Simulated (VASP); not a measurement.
**Quasiparticle energies of HgS in VASP**

How does the gap of HgS change from the starting functional to GW? The cell has space group P3_221, a computed entry that need not be the common form of this compound. The start is a computed cell from the Materials Project.

Program: VASP 6.6.1. Level of theory: PBE; plane waves and PAW (Hg, S), in the first sound run; inputs show where later runs differ. Results are calculated unless marked as measured.

**1. Set-up**

Symmetry: P3_221, No. 154, trigonal system. Conventional cell: a = 4.431 Å, b = 4.431 Å, c = 9.746 Å, α = 90.00°, β = 90.00°, γ = 120.00°. Hg has 2 S at 2.39 Å nearest. Nearest to S lie 2 Hg at 2.39 Å. Farther neighbours and most contacts between anions are not listed.

**2. Relaxation**

The atoms are relaxed first inside the given cell, which is kept (ISIF = 2), since band edges depend on the positions.

File INCAR:

```
SYSTEM = HgS
PREC = Accurate
ENCUT = 400
EDIFF = 1E-06
NELM = 100
ISMEAR = 0
SIGMA = 0.05
LREAL = .FALSE.
ALGO = Normal
GGA = PE
NBANDS = 33
LWAVE = .FALSE.
LCHARG = .FALSE.
KPAR = 8
IBRION = 2
NSW = 60
ISIF = 2
EDIFFG = -0.01
```

File POSCAR:

```
HgS
1.0
    4.4307081365      0.0000000000      0.0000000000
   -2.2153540683      3.8371058030      0.0000000000
    0.0000000000      0.0000000000      9.7455910000
Hg S
3 3
Direct
    0.2415500000      0.0000000000      0.6666666700
    0.7584500000      0.7584500000      0.0000000000
    0.0000000000      0.2415500000      0.3333333300
    0.5434880000      0.0000000000      0.1666666700
    0.4565120000      0.4565120000      0.5000000000
    0.0000000000      0.5434880000      0.8333333300
```

File KPOINTS:

```
Automatic mesh
0
Gamma
6 6 3
0 0 0
```

The projector-augmented-wave data sets are Hg and S (PBE family, release 64).

On the command line:

```bash
> mpirun -np 8 vasp_std
```

Output:

```text
[banner, memory and clock lines left out]
running    8 mpi-ranks, on    1 nodes
 distrk:  each k-point on    1 cores,    8 groups
 distr:  one band on    1 cores,    1 groups

 POSCAR found type information on POSCAR HgS
 POSCAR found :  2 types and       6 ions
|                                                                             |
|           W    W    AA    RRRRR   N    N  II  N    N   GGGG   !!!           |
|           W    W   A  A   R    R  NN   N  II  NN   N  G    G  !!!           |
|           W    W  A    A  R    R  N N  N  II  N N  N  G       !!!           |
|           W WW W  AAAAAA  RRRRR   N  N N  II  N  N N  G  GGG   !            |
|           WW  WW  A    A  R   R   N   NN  II  N   NN  G    G                |
|           W    W  A    A  R    R  N    N  II  N    N   GGGG   !!!           |
|                                                                             |
|     For optimal performance we recommend to set                             |
|       NCORE = 2 up to number-of-cores-per-socket                            |
|     NCORE specifies how many cores store one orbital (NPAR=cpu/NCORE).      |
|     This setting can greatly improve the performance of VASP for DFT.       |
|     The default, NCORE=1 might be grossly inefficient on modern             |
|     multi-core architectures or massively parallel machines. Do your [...]  |
|     Unfortunately you need to use the default for GW and RPA                |
|     calculations (for HF NCORE is supported but not extensively tested      |
|     yet).                                                                   |
|                                                                             |

 LDA part: xc-table for (Slater+PW92), standard interpolation
 POSCAR, INCAR and KPOINTS ok, starting setup
 FFT: planning ... GRIDC
 FFT: planning ... GRID_SOFT
 FFT: planning ... GRID
 WAVECAR not read
 entering main loop
       N       E                     dE             d eps       ncg     rms          rms(c)
DAV:   1     0.336854718399E+03    0.33685E+03   -0.22117E+04  1122   0.120E+03
DAV:   2     0.544528415175E+01   -0.33141E+03   -0.32290E+03  1245   0.315E+02
DAV:   3    -0.152662706771E+02   -0.20712E+02   -0.20594E+02  1375   0.762E+01
DAV:   4    -0.155373256814E+02   -0.27106E+00   -0.27072E+00  1251   0.903E+00
DAV:   5    -0.155420500643E+02   -0.47244E-02   -0.47235E-02  1337   0.121E+00    0.154E+01
DAV:   6    -0.136690084201E+02    0.18730E+01   -0.49131E+00  1447   0.199E+01    0.121E+01
DAV:   7    -0.136776269636E+02   -0.86185E-02   -0.15950E+00  1300   0.563E+00    0.532E+00
DAV:   8    -0.136588196300E+02    0.18807E-01   -0.17496E-01  1268   0.337E+00    0.736E-01
DAV:   9    -0.136557312791E+02    0.30884E-02   -0.27533E-02  1251   0.145E+00    0.195E-01
DAV:  10    -0.136560085400E+02   -0.27726E-03   -0.16284E-03  1289   0.224E-01    0.172E-01
DAV:  11    -0.136561336503E+02   -0.12511E-03   -0.61704E-04  1215   0.171E-01    0.563E-02
DAV:  12    -0.136561494531E+02   -0.15803E-04   -0.11312E-04  1194   0.679E-02    0.348E-02
DAV:  13    -0.136561511147E+02   -0.16615E-05   -0.58964E-06  1258   0.170E-02    0.235E-02
DAV:  14    -0.136561493898E+02    0.17248E-05   -0.53828E-06  1050   0.186E-02    0.962E-03
DAV:  15    -0.136561494878E+02   -0.97953E-07   -0.24798E-06   833   0.848E-03
   1 F= -.13656149E+02 E0= -.13656149E+02  d E =-.136561E+02
 curvature:   0.00 expect dE= 0.000E+00 dE for cont linesearch  0.000E+00
 trial: gam= 0.00000 g(F)=  0.279E-03 g(S)=  0.000E+00 ort = 0.000E+00 (trialstep = 0.100E+01)
 search vector abs. value=  0.279E-03
 bond charge predicted
       N       E                     dE             d eps       ncg     rms          rms(c)
DAV:   1    -0.136563217250E+02   -0.17234E-03   -0.22917E-02  1125   0.708E-01    0.779E-02
DAV:   2    -0.136563881366E+02   -0.66412E-04   -0.71422E-04  1257   0.122E-01    0.306E-02
DAV:   3    -0.136563862270E+02    0.19096E-05   -0.97362E-06  1176   0.174E-02    0.183E-02
DAV:   4    -0.136563856409E+02    0.58612E-06   -0.58835E-06  1067   0.101E-02
   2 F= -.13656386E+02 E0= -.13656386E+02  d E =-.236153E-03
[...]
3 F= -.13656588E+02 E0= -.13656588E+02  d E =-.438669E-03
[...]
4 F= -.13656669E+02 E0= -.13656669E+02  d E =-.805038E-04
 ZBRENT: can't locate minimum, use default step
 trial-energy change:   -0.000081  1 .order   -0.000082   -0.000086   -0.000078
 step:   5.5901(harm= 14.4310)  dis= 0.00517  next Energy=   -13.657032 (dE=-0.444E-03)
 bond charge predicted
       N       E                     dE             d eps       ncg     rms          rms(c)
DAV:   1    -0.136566944905E+02   -0.24903E-04   -0.51593E-01  1122   0.338E+00    0.549E-02
DAV:   2    -0.136568515779E+02   -0.15709E-03   -0.16160E-03  1348   0.239E-01    0.248E-02
DAV:   3    -0.136568432498E+02    0.83281E-05   -0.25095E-05  1328   0.274E-02    0.159E-02
DAV:   4    -0.136568395756E+02    0.36742E-05   -0.13463E-05  1318   0.169E-02    0.412E-03
DAV:   5    -0.136568397449E+02   -0.16925E-06   -0.79946E-07   605   0.440E-03
   5 F= -.13656840E+02 E0= -.13656840E+02  d E =-.251588E-03
 curvature:  -4.59 expect dE=-0.582E-04 dE for cont linesearch -0.557E-04
 trial: gam=-0.24305 g(F)=  0.127E-04 g(S)=  0.000E+00 ort = 0.296E-04 (trialstep = 0.224E+01)
 search vector abs. value=  0.256E-05
 reached required accuracy - stopping structural energy minimisation
```

Elapsed: 39 s, on 8 MPI ranks of AMD EPYC 7R43, shared host; peak memory 2 GiB.

Lines that name or quote the potential files are left out of all logs, and their timing lines are given in words.

From OUTCAR (step 2):

```text
ion  position               nearest neighbor table
   1  0.242  0.000  0.667-   6 2.39   5 2.39   2 3.74   3 3.74
   2  0.758  0.758  0.000-   6 2.39   4 2.39   1 3.74   3 3.74
   3  0.000  0.242  0.333-   4 2.39   5 2.39   2 3.74   1 3.74
   4  0.543  0.000  0.167-   3 2.39   2 2.39
   5  0.457  0.457  0.500-   3 2.39   1 2.39
   6  0.000  0.543  0.833-   1 2.39   2 2.39

  LATTYP: Found a hexagonal cell.
 ALAT       =     4.4307081365
 C/A-ratio  =     2.1995560754

 Subroutine GETGRP returns: Found  6 space group operations
 (whereof  2 operations were pure point group operations)

The static configuration has the point symmetry C_2 .
 The point group associated with its full space group is D_3 .

 Found     17 irreducible k-points:

   k-points           NKPTS =     17   k-points in BZ     NKDIM =     17   number of bands    NBANDS=     33

   dimension x,y,z NGX =    30 NGY =   30 NGZ =   64
   dimension x,y,z NGXF=    60 NGYF=   60 NGZF=  128

   ENCUT  =  400.0 eV  29.40 Ry    5.42 a.u.   7.23  7.23 15.89*2*pi/ulx,y,z

   NELECT =      54.0000    total number of electrons

 k-points in reciprocal lattice and weights: Automatic mesh
   0.00000000  0.00000000  0.00000000       0.009
   0.16666667 -0.00000000  0.00000000       0.056
   0.33333333 -0.00000000  0.00000000       0.056
   0.50000000 -0.00000000  0.00000000       0.028
   0.16666667  0.16666667  0.00000000       0.056
   0.33333333  0.16666667  0.00000000       0.111
   0.33333333  0.33333333  0.00000000       0.019
   0.00000000  0.00000000  0.33333333       0.019
   0.16666667 -0.00000000  0.33333333       0.056
[...]
-0.16666667  0.50000000  0.33333333       0.111
   0.33333333  0.33333333  0.33333333       0.037

 average (electrostatic) potential at core
       1 -41.6591       2 -41.6591       3 -41.6591       4 -89.7866       5 -89.7866
       6 -89.7866

 E-fermi :   1.1191

 k-point     1 :       0.0000    0.0000    0.0000
  band No.  band energies     occupation
    ...
     23      -0.3427      2.00000
     24      -0.3427      2.00000
     25       0.7674      2.00000
     26       0.8511      2.00000
     27       0.8511      2.00000
     28       2.5882      0.00000
     29       4.3325      0.00000
     30       4.3325      0.00000
     31       5.5603      0.00000
     32       5.5603      0.00000
    ...

 k-point     2 :       0.1667   -0.0000    0.0000
  band No.  band energies     occupation
    ...
     23      -0.4223      2.00000
     24      -0.1938      2.00000
     25       0.3776      2.00000
     26       0.6037      2.00000
     27       0.8002      2.00000
     28       2.9493      0.00000
     29       4.4482      0.00000
     30       4.6842      0.00000
     31       5.1818      0.00000
     32       5.6653      0.00000
    ...

 k-point     3 :       0.3333   -0.0000    0.0000
  band No.  band energies     occupation
    ...
     23      -0.9919      2.00000
     24      -0.5528      2.00000
     25       0.0206      2.00000
     26       0.4133      2.00000
     27       0.6125      2.00000
     28       3.5368      0.00000
     29       3.9293      0.00000
     30       4.5065      0.00000
     31       4.6686      0.00000
     32       6.2419      0.00000
    ...

  Total        0.0329797      0.0329797     -0.0046193     -0.0000000      0.0000000      0.0000000
  in kB        0.3189131      0.3189131     -0.0446686     -0.0000000      0.0000000      0.0000000
  external PRESSURE =       0.1977192 kB  Pullay stress =       0.0000000 kB

  energy-cutoff  :      400.00
  volume of cell :      165.69
      direct lattice vectors                 reciprocal lattice vectors
     4.430708136  0.000000000  0.000000000     0.225697557  0.130306545  0.000000000
    -2.215354068  3.837105803  0.000000000     0.000000000  0.260613090  0.000000000
     0.000000000  0.000000000  9.745591000     0.000000000  0.000000000  0.102610504

 POSITION                                       TOTAL-FORCE (eV/Angst)
 -----------------------------------------------------------------------------------
      1.06241      0.00000      6.49706        -0.009341      0.000000      0.000000
      1.68415      2.91703      0.00000         0.004671      0.008090     -0.000000
     -0.53121      0.92008      3.24853         0.004671     -0.008090     -0.000000
      2.41492      0.00000      1.62427        -0.000685     -0.000000      0.000000
      1.00789      1.74572      4.87280         0.000342      0.000593     -0.000000
     -1.20746      2.09138      8.12133         0.000342     -0.000593     -0.000000
 -----------------------------------------------------------------------------------
    total drift:                               -0.000013      0.000030      0.000000

  FREE ENERGIE OF THE ION-ELECTRON SYSTEM (eV)
  ---------------------------------------------------
  free  energy   TOTEN  =       -13.6568397449 eV

  energy  without entropy=      -13.6568397449  energy(sigma->0) =      -13.65683974

 reached required accuracy - stopping structural energy minimisation

[... 3 further parts left out ...]
```

CONTCAR:

```
HgS
   1.00000000000000
     4.4307081364999998    0.0000000000000000    0.0000000000000000
    -2.2153540682999999    3.8371058030000000    0.0000000000000000
     0.0000000000000000    0.0000000000000000    9.7455909999999992
  Hg              S
     3     3
Direct
     0.2397841910429359    0.0000000000000000    0.6666666699999979
     0.7602158089570641    0.7602158089570641    0.0000000000000000
     0.0000000000000000    0.2397841910429359    0.3333333300000021
     0.5450416270011516    0.0000000000000000    0.1666666699999979
     0.4549583729988413    0.4549583729988413    0.5000000000000000
     0.0000000000000000    0.5450416270011516    0.8333333300000021
```

The run keeps the 6 symmetry operations of its start, so it cannot find a distortion of lower symmetry.

The steps of the relaxation:

```csv
step,energy less that of the first step (eV),largest force (eV/Å)
1,0.0000,0.0420
2,-0.0002,0.0259
3,-0.0004,0.0198
4,-0.0005,0.0179
5,-0.0007,0.0093
```

The relaxed structure:

```xyz
6
Lattice="4.4307 0.0000 0.0000 -2.2154 3.8371 0.0000 0.0000 0.0000 9.7456" Properties=species:S:1:pos:R:3 pbc="T T T"
Hg    1.0624    0.0000    6.4971
Hg    1.6841    2.9170    0.0000
Hg   -0.5312    0.9201    3.2485
S     2.4149    0.0000    1.6243
S     1.0079    1.7457    4.8728
S    -1.2075    2.0914    8.1213
```

Numbers from this step:

```yaml
free_energy_toten: -13.66 eV
fermi_energy: 1.119 eV
pressure: 0.01977 GPa
```

At PBE, with these data sets, the largest force is down to 0.0093 eV/Å.

**3. Ground state**

This step: PBE; plane waves and PAW (Hg_sv_GW, S_GW) (VASP 6.6.1).

Many-body steps start from the orbitals of a self-consistent run, here PBE. EDIFF is tight for accurate orbitals, and a narrow smearing avoids fractional occupations.

File INCAR:

```
SYSTEM = HgS
PREC = Accurate
ENCUT = 330
EDIFF = 1E-08
NELM = 100
ISMEAR = 0
SIGMA = 0.01
LREAL = .FALSE.
ALGO = Normal
GGA = PE
NBANDS = 48
LORBIT = 11
LWAVE = .TRUE.
LCHARG = .FALSE.
KPAR = 2
```

File POSCAR:

```
HgS
1.0
    4.4307081365      0.0000000000      0.0000000000
   -2.2153540683      3.8371058030      0.0000000000
    0.0000000000      0.0000000000      9.7455910000
Hg S
3 3
Direct
    0.2397841910      0.0000000000      0.6666666700
    0.7602158090      0.7602158090      0.0000000000
    0.0000000000      0.2397841910      0.3333333300
    0.5450416270      0.0000000000      0.1666666700
    0.4549583730      0.4549583730      0.5000000000
    0.0000000000      0.5450416270      0.8333333300
```

File KPOINTS:

```
Automatic mesh
0
Gamma
3 3 2
0 0 0
```

PAW data sets: Hg_sv_GW and S_GW (PBE family, release 64).

On the command line:

```bash
> mpirun -np 8 vasp_std
```

Output:

```text
[banner, memory and clock lines left out]
running    8 mpi-ranks, on    1 nodes
 distrk:  each k-point on    4 cores,    2 groups
 distr:  one band on    1 cores,    4 groups

 POSCAR found type information on POSCAR HgS
 POSCAR found :  2 types and       6 ions
 [... a notice as in an earlier step ...]

 LDA part: xc-table for (Slater+PW92), standard interpolation
 POSCAR, INCAR and KPOINTS ok, starting setup
 FFT: planning ... GRIDC
 FFT: planning ... GRID_SOFT
 FFT: planning ... GRID
 WAVECAR not read
 entering main loop
       N       E                     dE             d eps       ncg     rms          rms(c)
DAV:   1     0.829287393784E+03    0.82929E+03   -0.41484E+04   680   0.122E+03
DAV:   2     0.585707071053E+02   -0.77072E+03   -0.72106E+03   672   0.640E+02
DAV:   3    -0.113474019323E+02   -0.69918E+02   -0.67992E+02   760   0.157E+02
DAV:   4    -0.154169149332E+02   -0.40695E+01   -0.40582E+01   896   0.450E+01
DAV:   5    -0.155178265674E+02   -0.10091E+00   -0.10089E+00   824   0.489E+00    0.466E+01
DAV:   6    -0.135901790837E+02    0.19276E+01   -0.44422E+00   912   0.185E+01    0.355E+01
DAV:   7    -0.136783189531E+02   -0.88140E-01   -0.20486E+00   696   0.768E+00    0.488E+00
DAV:   8    -0.135398711306E+02    0.13845E+00   -0.48354E-01   744   0.411E+00    0.789E-01
DAV:   9    -0.135429348381E+02   -0.30637E-02   -0.56374E-02   680   0.104E+00    0.438E-01
DAV:  10    -0.135427370867E+02    0.19775E-03   -0.37950E-03   840   0.520E-01    0.136E-01
DAV:  11    -0.135428171752E+02   -0.80088E-04   -0.33595E-04   800   0.105E-01    0.147E-01
DAV:  12    -0.135427997930E+02    0.17382E-04   -0.14079E-04   872   0.876E-02    0.277E-02
DAV:  13    -0.135428021171E+02   -0.23242E-05   -0.14630E-05   728   0.171E-02    0.234E-02
DAV:  14    -0.135428030333E+02   -0.91615E-06   -0.26366E-06   776   0.759E-03    0.549E-03
DAV:  15    -0.135428031816E+02   -0.14829E-06   -0.47152E-07   808   0.341E-03    0.278E-03
DAV:  16    -0.135428031292E+02    0.52400E-07   -0.25738E-08   568   0.111E-03    0.491E-04
DAV:  17    -0.135428031343E+02   -0.50914E-08   -0.31770E-09   416   0.412E-04
   1 F= -.13542803E+02 E0= -.13542803E+02  d E =-.291981-164
 writing wavefunctions
```

The job ended after 10 s (8 MPI ranks; peak memory 1.1 GiB).

From OUTCAR (step 3):

```text
 Found      6 irreducible k-points:

   k-points           NKPTS =      6   k-points in BZ     NKDIM =      6   number of bands    NBANDS=     48

   dimension x,y,z NGX =    28 NGY =   28 NGZ =   60
   dimension x,y,z NGXF=    56 NGYF=   56 NGZF=  120

   ENCUT  =  330.0 eV  24.25 Ry    4.92 a.u.   6.56  6.56 14.44*2*pi/ulx,y,z

   NELECT =      78.0000    total number of electrons

 E-fermi :   2.4800

 k-point     1 :       0.0000    0.0000    0.0000
  band No.  band energies     occupation
    ...
     35       1.0792      2.00000
     36       1.0792      2.00000
     37       2.1881      2.00000
     38       2.2725      2.00000
     39       2.2725      2.00000
     40       3.9937      0.00000
     41       5.7527      0.00000
     42       5.7527      0.00000
     43       6.9759      0.00000
     44       6.9759      0.00000
    ...

 k-point     2 :       0.3333   -0.0000    0.0000
  band No.  band energies     occupation
    ...
     35       0.4310      2.00000
     36       0.8701      2.00000
     37       1.4482      2.00000
     38       1.8374      2.00000
     39       2.0343      2.00000
     40       4.9480      0.00000
     41       5.3374      0.00000
     42       5.9183      0.00000
     43       6.0992      0.00000
     44       7.6709      0.00000
    ...

  Total       -0.9417780     -0.9417780     -1.4712454      0.0000000      0.0000000      0.0000000
  in kB       -9.1069727     -9.1069727    -14.2269102      0.0000000      0.0000000      0.0000000
  external PRESSURE =     -10.8136185 kB  Pullay stress =       0.0000000 kB

  energy-cutoff  :      330.00
  volume of cell :      165.69
      direct lattice vectors                 reciprocal lattice vectors
     4.430708136  0.000000000  0.000000000     0.225697557  0.130306545  0.000000000
    -2.215354068  3.837105803  0.000000000     0.000000000  0.260613090  0.000000000
     0.000000000  0.000000000  9.745591000     0.000000000  0.000000000  0.102610504

 POSITION                                       TOTAL-FORCE (eV/Angst)
 -----------------------------------------------------------------------------------
      1.06241      0.00000      6.49706        -0.016357     -0.000000     -0.000000
      1.68415      2.91703      0.00000         0.008178      0.014165     -0.000000
     -0.53121      0.92008      3.24853         0.008178     -0.014165      0.000000
      2.41492      0.00000      1.62427         0.017992     -0.000000     -0.000000
      1.00789      1.74572      4.87280        -0.008996     -0.015582     -0.000000
     -1.20746      2.09138      8.12133        -0.008996      0.015582     -0.000000
 -----------------------------------------------------------------------------------
    total drift:                               -0.000072      0.000033     -0.000000

  FREE ENERGIE OF THE ION-ELECTRON SYSTEM (eV)
  ---------------------------------------------------
  free  energy   TOTEN  =       -13.5428031343 eV

  energy  without entropy=      -13.5428031343  energy(sigma->0) =      -13.54280313

 total charge
# of ion       s       p       d       f       tot
--------------------------------------------------
    1        2.569   6.441   8.901   0.018  17.929
    2        2.569   6.441   8.901   0.018  17.929
    3        2.569   6.441   8.901   0.018  17.929
    4        1.346   2.277   0.034   0.000   3.658
    5        1.346   2.277   0.034   0.000   3.658
    6        1.346   2.277   0.034   0.000   3.658
--------------------------------------------------
tot         11.746  26.154  26.806   0.054  64.759

[... 3 parts as in an earlier step ...]

[... 7 further parts left out ...]
```

The gap is read on the k-mesh alone, so it is an upper bound where the band edges lie off the mesh, and a coarse mesh can show a gap where there is none.

A gap read on the k-mesh alone can miss the band edges.

Numbers from this step:

```yaml
free_energy_toten: -13.54 eV
fermi_energy: 2.48 eV
pressure: -1.081 GPa
gap_on_the_k_mesh: 1.706 eV
least_direct_gap_on_the_k_mesh: 1.721 eV
```

The cell has a gap of 1.71 eV on this mesh. Spin-orbit coupling is left out, which can shift or reorder these edges.

[end of part 1 of 4]

[Lines on the potential files, build, host, timing and source positions are cut from VASP's logs without a mark.]

[Logs are printed without paths, hosts, clocks, repeated set-up lines and the standing remarks that a program may print on its own settings, such as how far it seeks lower states.]

[Hosts, paths, dates, database ids (printed as entryN), source tags and the programs' standing remarks are cut or masked in the printed files.]

[Pressures printed for these runs are not shown converged in the cutoff: they can be off by several GPa and have the wrong sign.]

[In band tables of VASP the shares of atoms and orbitals are scaled to a sum of 1 inside the atoms' spheres.]
